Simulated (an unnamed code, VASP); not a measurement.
# Two plane-wave programs on B

```
CELL_PARAMETERS angstrom
2.47413 0.00000 0.00000
-1.23706 2.14266 0.00000
0.00000 0.00000 9.66516
ATOMIC_POSITIONS crystal
B 0.00000 0.00000 0.00000
B 0.33333 0.66667 0.14286
B 0.00000 0.00000 0.28571
B 0.66667 0.33333 0.42857
B 0.33333 0.66667 0.57143
B 0.00000 0.00000 0.71429
B 0.66667 0.33333 0.85714
```

Alike in both runs: task relaxation of cell and atoms; functional PBE; k mesh 6 × 6 × 2; occupations gaussian, width 0.1 eV; no spin polarisation.

|  | VASP | unnamed code |
| --- | --- | --- |
| version | VASP 6.6.1 | unnamed code |
| potentials or method | VASP PAW PBE potentials, release 64 (B), cutoff 600 eV | scalar-relativistic, plane waves, PAW |
| valence electrons in the cell | 21 | 21 |

```csv
,VASP,unnamed code,unnamed code less VASP
"gap on the k mesh at the Fermi level, each at its own relaxed structure (eV)",none,none,-
relaxed volume (Å³/atom),6.49,6.49,+0.004
relaxed length of the cell vector where the two differ most in proportion (Å),9.125,9.151,+0.0263
```

A gap of «none» marks a metal or a gap that the smearing closes.

The k mesh is coarse, so the values compare programs but aren't converged. Noted on VASP's run: too few bands were computed for a metal, which may touch its energy and stress.

Cost of the runs:

|  | VASP | unnamed code |
| --- | --- | --- |
| wall time | not given | 2.8 s |
| run on | 1 core | 1 thread |
| processor | Intel Xeon Platinum 8488C (Sapphire Rapids) | Intel Xeon 6975P-C (Granite Rapids) |
| launch command | `mpirun -np 1 vasp_std > vasp.out` | `dft run input.yaml --threads 1 --pin off --max-ram 2560MiB --backend cpu --events-out ev --progress --plain --runs-dir out` |

Each time is that of a single run on a shared host, so it is rough. The unnamed code's time covers its whole relaxation, of 6 steps. The unnamed code was a development build.

Follow-up:

There is a warning in the output of the VASP run above:

```
Your highest band is occupied at some k-points! Unless you are
performing a calculation for an insulator or semiconductor, without
unoccupied bands, you have included TOO FEW BANDS!! Please increase
the parameter NBANDS in file INCAR to ensure that the highest band
is unoccupied at all k-points. It is always recommended to include
a few unoccupied bands to accelerate the convergence of
molecular-dynamics runs (even for insulators or semiconductors),
since the presence of unoccupied bands improves wavefunction
prediction and helps to suppress 'band-crossings'.
```

With 14 bands the highest one wasn't always empty. A run without an empty band can't tell whether further states should be occupied, and if they should, its results are off.

The run was repeated with this line in the INCAR, and nothing else changed:

```
NBANDS = 20
```

The warning no longer appears.

|  | first run | second run |
| --- | --- | --- |
| relaxed volume per atom (Å³) | 6.49 | 6.50 |
| relaxed length of the third cell vector (Å) | 9.125 | 9.145 |

Here the values hardly move, which could only be known by checking.

Both runs used VASP 6.6.1, the later one in a build with local bug fixes.
